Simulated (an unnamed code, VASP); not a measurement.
# HgS in two plane-wave programs

Aim: how closely do two programs agree when they are given the same cell, functional and k mesh?

Method: plane waves, with VASP 6.6.1 beside it; G0W0 gap at PBE, in the unnamed code.

### Step 1. The starting structure

It takes space group P3_221 (No. 154, trigonal). Conventional cell: a = 4.431 Å, b = 4.431 Å, c = 9.746 Å, α = 90.00°, β = 90.00°, γ = 120.00°. Nearest to Hg lie 2 S at 2.39 Å. Nearest to S lie 2 Hg at 2.39 Å. Farther neighbours and most contacts between anions are not listed.

### Step 2. The unnamed code: G0W0 gap, PBE

The unnamed code runs on its default PAW (the set named soft_2) files.

Quasiparticle shifts depend on high empty states and on the cores, so they are the hardest test of two PAW sets.

The input, input.yaml:

```yaml
crystal:
  lattice:
    - [4.4307081365, 0.0, 0.0]
    - [-2.2153540683, 3.837105803, 0.0]
    - [0.0, 0.0, 9.745591]
  atoms:
    - { symbol: Hg, position: [0.24155, 0.0, 0.66666667] }
    - { symbol: Hg, position: [0.75845, 0.75845, 0.0] }
    - { symbol: Hg, position: [0.0, 0.24155, 0.33333333] }
    - { symbol: S, position: [0.543488, 0.0, 0.16666667] }
    - { symbol: S, position: [0.456512, 0.456512, 0.5] }
    - { symbol: S, position: [0.0, 0.543488, 0.83333333] }
hamiltonian:
  xc: pbe
  pseudopotentials: { kind: paw }
kpoints:
  mp_grid: { grid: [6, 6, 2] }
scf:
  occupations: { method: fixed }
gw:
  n_empty_bands: 345
  ecut_chi: 100.0
  qp_bands: [v2, c2]
  qp_kpoints: band_edges
  screening: { model: contour_deformation }
```

Command:

```
dft run input.yaml --threads 4 --pin off --max-ram 9216MiB --backend cpu --events-out ev --progress --plain --runs-dir out
```

Numbers of over 12 decimals in the logs are rounded to 6 here.

The log of the run:

```text
Engine: dft, aarch64-unknown-linux-gnu
Pseudopotentials: kind: paw
Pseudopotential: Hg, paw, valence charge 20, recommended cutoff 420 eV (normal), Hg.paw
Pseudopotential: S, paw, valence charge 6, recommended cutoff 420 eV (normal), S.paw
Functional definition: PBE
  parameter kappa = 0.804
  parameter beta = 0.066725
  exchange = pbe_x(kappa = kappa, mu = beta*pi^2/3)
  correlation = pbe_c(beta = beta)
Crystal: 6 atoms, lattice volume = 165.686 Å³
Basis set: ecut = 420 eV, 3267 PW (Γ)
Bands: 47, of which v1, the nominal top of the filled ones, is band 39 counted from 1 (38 counted from 0)
Symmetry: 6 space group operations
Space group: P3221 (ITA 154), of the structure as read, at distance tolerance 5.5e-5 Å
k-points: 14 of 72 (time reversal used)
Non-local potential: Hg, projectors of the file, l = 0: 3, l = 1: 2, l = 2: 2, l = 3: 1
Non-local potential: S, projectors of the file, l = 0: 2, l = 1: 2, l = 2: 2
PAW form: soft (Blöchl's): semilocal exchange-correlation on the pseudo side does not see the compensation charge
PAW one-centre angular grid: Hg, 590 points (default); XC on 64 Gauss nodes
PAW one-centre angular grid: S, 110 points (default); XC on 64 Gauss nodes
Initial density: superposition of atomic densities (neutral atoms: chi_scale 0, normalization atom), corrected by the library's trained network
Initial wavefunctions: pseudopotential atomic-orbital guess
Functional: x = pbe(κ = 0.804, μ = 0.219515), c = pbe(β = 0.066725)
SCF iter   1: F=—  HF=-44147.460538 eV  |F-HF|=—  |Δ(HF+E_count)|=         —  Δρ=1.25e-3  dr2=2.07e-3  ethr=1.77e-3  ⟨swp⟩=5.0  Hψ=2412  notcnv=0  defer=76
preconditioner: auto → Resta (q_TF=auto, 2.406 Å⁻¹)  ε∞=5.6  [insulator: Δε(μ)=1.702 eV  Ē_g=9.893 eV  n_scr=36 (ndim 8)  ℏωp=21.2 eV  f_vac=0.078  ε∞_Penn≈5.6]
SCF iter   2: F=—  HF=-44147.461223 eV  |F-HF|=—  |Δ(HF+E_count)|=   6.85e-4  Δρ=6.62e-4  dr2=3.87e-4  ethr=2.65e-6  ⟨swp⟩=2.1  Hψ=1197  notcnv=0  defer=81
SCF iter   3: F=—  HF=-44147.461706 eV  |F-HF|=—  |Δ(HF+E_count)|=   4.83e-4  Δρ=1.73e-4  dr2=4.32e-5  ethr=4.96e-7  ⟨swp⟩=2.4  Hψ=998  notcnv=0  defer=81
SCF iter   4: F=—  HF=-44147.461766 eV  |F-HF|=—  |Δ(HF+E_count)|=   5.96e-5  Δρ=4.02e-5  dr2=2.69e-6  ethr=5.54e-8  ⟨swp⟩=2.0  Hψ=982  notcnv=0  defer=66
SCF iter   5: F=—  HF=-44147.461770 eV  |F-HF|=—  |Δ(HF+E_count)|=   3.97e-6  Δρ=1.36e-5  dr2=3.66e-7  ethr=3.45e-9  ⟨swp⟩=2.0  Hψ=992  notcnv=0  defer=68
SCF iter   6: F=-44147.461770 eV  HF=-44147.461770 eV  |F-HF|=2.42e-8  |Δ(HF+E_count)|=   3.34e-7  Δρ=3.52e-6  dr2=2.54e-8  ethr=1.28e-10  ⟨swp⟩=10.1  Hψ=2487  notcnv=0
SCF 1 converged in 6 iterations: F = -44147.461770 eV  dr2 = 2.54e-8
  greatest PAW one-centre occupation: 1.000 electrons in one spin orbital (limit 2), on the Hg atom at site 2 (counted from 0), in its partial waves of l = 0
NSCF: frozen V_eff on 14 k-points
G₀W₀ screening: q 1/14
G₀W₀ screening: q 2/14 (q-point 11)
G₀W₀ screening: q 3/14 (q-point 12)
G₀W₀ screening: q 4/14 (q-point 3)
G₀W₀ screening: q 5/14 (q-point 4)
G₀W₀ screening: q 6/14 (q-point 5)
G₀W₀ screening: q 7/14 (q-point 6)
G₀W₀ screening: q 8/14 (q-point 9)
G₀W₀ screening: q 9/14 (q-point 10)
G₀W₀ screening: q 10/14 (q-point 7)
G₀W₀ screening: q 11/14 (q-point 8)
G₀W₀ screening: q 12/14 (q-point 13)
G₀W₀ screening: q 13/14 (q-point 14)
G₀W₀ screening: q 14/14 (q-point 2)
G₀W₀ self-energy: k 1/14
G₀W₀ self-energy: k 2/14
G₀W₀ self-energy: k 3/14
G₀W₀ self-energy: k 4/14
G₀W₀ self-energy: k 5/14
G₀W₀ self-energy: k 6/14
G₀W₀ self-energy: k 7/14
G₀W₀ self-energy: k 8/14
G₀W₀ self-energy: k 9/14
G₀W₀ self-energy: k 10/14
G₀W₀ self-energy: k 11/14
G₀W₀ self-energy: k 12/14
G₀W₀ self-energy: k 13/14
G₀W₀ self-energy: k 14/14
SCF converged after 6 iterations
Free energy (F): -44147.461770 eV
Harris-Foulkes:  -44147.461770 eV  (|F-HF|=2.42e-8)
Internal energy: -44147.461770 eV  (E = F + TS)
E sigma→0 (E₀):  -44147.461770 eV
Fermi energy:    6.485242 eV
--- Per-component energies (eV) ---
  E_band       = -1584.707607
  E_kinetic    = 2124.778495
  E_local      = -10643.179552  (includes V_loc(G=0)·N_el)
  E_nonlocal   = 303.189013
  E_hartree    = 4506.394151
  E_xc         = -949.233878
  E_vxc        = -1044.425704  (∫ρ·V_xc dr)
  E_paw        = -31633.430280  (= ΣΔE_a)
  E_vpaw       = -1337.863080  (= ΣTr[D̂ρ^β])
  E_aug_tail   = 0.002785  (compensation charges beyond the density's cutoff)
  E_ewald      = -7855.982503
  E_smearing   = -0.000000  (= −TS)
  E_closure    = -0.000000  (closes the sum)
  Σ components = -44147.461770   (vs F -44147.461770, Δ=0.00e0)
--- Band table (eV; the first three rows and the last of 14) ---
  k-point 0: bands = [... 35 lower, 5.2782, 6.3829, 6.4735, 6.4735, 8.1823, 9.9375, 9.9375, 11.1694, ... 4 higher]
  k-point 1: bands = [... 35 lower, 5.3499, 6.4197, 6.4852, 6.4852, 8.9604, 8.9604, 9.7233, 11.0331, ... 4 higher]
  k-point 2: bands = [... 35 lower, 5.4353, 5.9977, 6.2245, 6.4198, 8.5454, 10.0499, 10.2839, 10.7930, ... 4 higher]
  k-point 13: bands = [... 35 lower, 4.7753, 5.1984, 5.1984, 5.9864, 9.5588, 9.9224, 9.9224, 11.3951, ... 4 higher]
--- G₀W₀: contour deformation, 7 samples at zero and on the imaginary axis and 1 off it, 72 q-points, 345 empty bands' worth ---
  eigenvalues of the whole cell's RPA ε∞ on this k-mesh (on a slab, of 1 + 4πα/V) = 5.5392, 5.5392, 7.7370; static W/v taken at q = 0 is 0.155464
  bands read: the sum over 384 bands ends inside a degenerate multiplet in 1 slot, whose members it reads at an even weight; the widest, k=13: bands 384 to 385 (counted from 1) at 1/2 each
  gw.qp_kpoints: band_edges: 14 of 14 stored k-points solved, in 1 pass; an edge of the gap read off the rows below is read off those points alone
    ik  band        ε_KS         Σx   Σc(E_QP)       V_xc       Z   E_QP_lin       E_QP  E_QP is
     0    38      6.4735   -19.8649     2.5688   -16.7529  0.7320     5.9240     5.9304  root
     0    39      6.4735   -19.8649     2.5688   -16.7529  0.7320     5.9240     5.9304  root
     0    40      8.1823   -14.5419    -2.7086   -17.6580  0.7719     8.5916     8.5897  root
     0    41      9.9375    -9.7560    -3.6401   -13.7636  0.7755    10.3074    10.3050  root
     1    38      6.4852   -20.0208     2.5920   -16.8784  0.7322     5.9283     5.9349  root
     1    39      6.4852   -20.0208     2.5920   -16.8784  0.7322     5.9283     5.9349  root
     1    40      8.9604   -13.1450    -3.2834   -16.9192  0.7671     9.4548     9.4512  root
     1    41      8.9604   -13.1450    -3.2834   -16.9192  0.7671     9.4548     9.4512  root
     2    38      6.2245   -19.5243     2.6707   -16.2847  0.7283     5.6480     5.6557  root
     2    39      6.4198   -19.5222     2.5683   -16.4016  0.7310     5.8608     5.8676  root
     2    40      8.5454   -13.0771    -3.0778   -16.5839  0.7713     8.9766     8.9743  root
     2    41     10.0499   -11.5361    -3.9195   -16.0390  0.7564    10.6409    10.6333  root
     3    38      6.1940   -19.0661     2.6883   -15.8122  0.7251     5.6205     5.6284  root
     3    39      6.4192   -19.9514     2.5555   -16.8416  0.7338     5.8582     5.8648  root
     3    40      9.1369   -12.7173    -3.4403   -16.6695  0.7661     9.6529     9.6487  root
     3    41      9.2209   -12.4725    -3.4638   -16.4332  0.7659     9.7217     9.7178  root
     4    38      6.0346   -19.5778     2.6624   -16.3385  0.7287     5.4495     5.4577  root
     4    39      6.2315   -19.3607     2.5814   -16.2056  0.7306     5.6501     5.6579  root
     4    40      9.1385   -11.4533    -3.4598   -15.3973  0.7706     9.6263     9.6227  root
     4    41      9.5354   -11.1875    -3.6760   -15.3592  0.7664    10.0355    10.0312  root
     5    38      6.0068   -18.7735     2.6595   -15.5426  0.7245     5.4271     5.4354  root
     5    39      6.1949   -19.4561     2.5851   -16.3010  0.7308     5.6174     5.6250  root
     5    40      9.0107   -11.9952    -3.4479   -15.9413  0.7717     9.5126     9.5089  root
     5    41      9.4724   -10.6371    -3.6109   -14.7136  0.7704     9.9416     9.9380  root
[...]
12    38      5.9176   -19.2966     2.4916   -16.2434  0.7324     5.3487     5.3560  root
    12    39      5.9176   -19.2966     2.4916   -16.2434  0.7324     5.3487     5.3560  root
    12    40      9.3416   -10.1826    -3.7126   -14.3566  0.7791     9.8064     9.8030  root
    12    41      9.4768   -10.2865    -3.7345   -14.5263  0.7715     9.9865     9.9821  root
    13    38      5.1984   -18.0885     2.8860   -14.5832  0.7114     4.5643     4.5791  root
    13    39      5.9864   -18.9958     2.4454   -15.9498  0.7354     5.3773     5.3859  root
    13    40      9.5588   -10.7720    -3.6305   -14.9242  0.7664    10.0851    10.0805  root
    13    41      9.9224   -11.8559    -3.8679   -16.3139  0.7552    10.5200    10.5125  root
```

Wall time 12 min (4 threads of Arm Neoverse V2, shared host); peak memory 2.4 GiB.

(Part 1 of 2 ends here.)

[Lines on the potential files, build, host, timing and source positions are cut from VASP's logs without a mark.]

[Logs are printed without paths, hosts, clocks, repeated set-up lines and the standing remarks that a program may print on its own settings, such as how far it seeks lower states.]

[Hosts, paths, dates, database ids (printed as entryN), source tags and the programs' standing remarks are cut or masked in the printed files.]
